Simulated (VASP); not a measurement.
Crystal: Cd4TeO3.

```
Cd Te O
1.0
     3.78119    0.09696    0.00833
    -1.80663    3.34552    0.02448
     0.02825    0.11213   13.05607
Cd Te O
4 1 3
Direct
  0.32534 0.66960 0.46512
  0.31729 0.69246 0.88123
  0.01848 0.00881 0.68232
  0.04519 0.01664 0.24967
  0.02225 0.06300 0.02035
  0.32388 0.64221 0.28270
  0.30858 0.63651 0.71339
  0.01177 0.01502 0.48614
```

The cell was built by a generator and needn't be a form met in nature.

```yaml
Program: VASP 6.6.1
Task: relaxation of cell and atoms
Functional: PBE
Potentials_or_basis: VASP PAW PBE potentials, release 64 (Cd, Te, O)
Cutoff: 520 eV
k_mesh: 7 × 7 × 2
Occupations: gaussian, width 0.15 eV
Spin: no spin polarisation
```

At the start: pressure -0.4 GPa; volume 20.93 Å³/atom.

**Question.** How do energy, volume and symmetry change on relaxing?

**Answer.** Over 24 steps the energy falls by 62.7 meV/atom and the volume is 20.68 Å³/atom (-1.2 %); space group P1 (No. 1, to 0.05 Å).

Step by step:
```
step  energy change (eV)  largest force (eV/Å)  pressure (GPa)  volume (Å³)
   1              0.0000                1.3056           -0.37       167.43
   2             -0.3352                0.8584           -0.74       166.15
   3             -0.4054                0.6037           -0.21       165.10
   4             -0.4560                0.2437            0.33       164.12
   5             -0.4586                0.2362            0.55       163.86
   6             -0.4775                0.1416           -0.18       165.65
   7             -0.4783                0.1451           -0.64       166.47
   8             -0.4786                0.1373           -0.53       166.19
   9             -0.4884                0.1500           -0.05       165.04
  10             -0.4890                0.1776            0.34       164.26
  11             -0.4893                0.1694            0.30       164.50
  12             -0.4955                0.0872            0.03       165.06
  13             -0.4960                0.0992           -0.02       165.26
  14             -0.4983                0.0537            0.02       165.33
  15             -0.4987                0.0495            0.03       165.36
  16             -0.4983                0.0985            0.07       165.41
  17             -0.4988                0.0557            0.03       165.37
  18             -0.4999                0.0446           -0.04       165.54
  19             -0.5001                0.0454           -0.07       165.61
  20             -0.5001                0.0687           -0.12       165.75
  21             -0.5001                0.0501           -0.11       165.67
  22             -0.5009                0.0392            0.08       165.25
  23             -0.5010                0.0392            0.12       165.13
  24             -0.5017                0.0276            0.00       165.40
```

Final structure:
```yaml
crystal:
  lattice:
    - [3.84370, 0.00963, 0.02444]
    - [-1.91779, 3.32202, -0.03116]
    - [0.08022, -0.05991, 12.93585]
  atoms:
    - { symbol: Cd, position: [0.34065, 0.66876, 0.46042] }
    - { symbol: Cd, position: [0.33442, 0.69990, 0.88462] }
    - { symbol: Cd, position: [0.00016, 0.00327, 0.67010] }
    - { symbol: Cd, position: [0.01456, 0.99544, 0.25022] }
    - { symbol: Te, position: [0.99631, 0.03704, 0.01788] }
    - { symbol: O, position: [0.34780, 0.66502, 0.28473] }
    - { symbol: O, position: [0.33448, 0.67188, 0.71634] }
    - { symbol: O, position: [0.00442, 0.00292, 0.49661] }
```

Time and hardware: the PBE cell relaxation behind this (8 atoms in its input) took 5.9 min of wall time on 4 MPI ranks of Intel Xeon Platinum 8559C (Emerald Rapids). Command: `mpirun -np 4 vasp_std > vasp.out`. The host was shared with other jobs, which can slow a run.

Follow-up:

There is a warning in the output of the VASP run above:

```
You have a (more or less) 'small supercell' and for smaller cells
it is recommended to use the reciprocal-space projection scheme!
The real-space optimization is not efficient for small cells and it
is also less accurate ...
Therefore, set LREAL=.FALSE. in the INCAR file.
```

LREAL = Auto evaluates the projectors on a real-space grid. That approximation is meant to save time in large cells, and LREAL = .FALSE. avoids its error.

So the calculation was run again with this line in the INCAR, all else as before:

```
LREAL = .FALSE.
```

The warning no longer appears.

|  | first run | second run |
| --- | --- | --- |
| relaxed volume per atom (Å³) | 20.68 | 20.67 |

Here the values hardly move, which could only be known by checking.

Both runs used VASP 6.6.1, the later one in a build with local bug fixes. The second took 21 min on one core of an Intel Xeon 6975P-C, on a shared host.
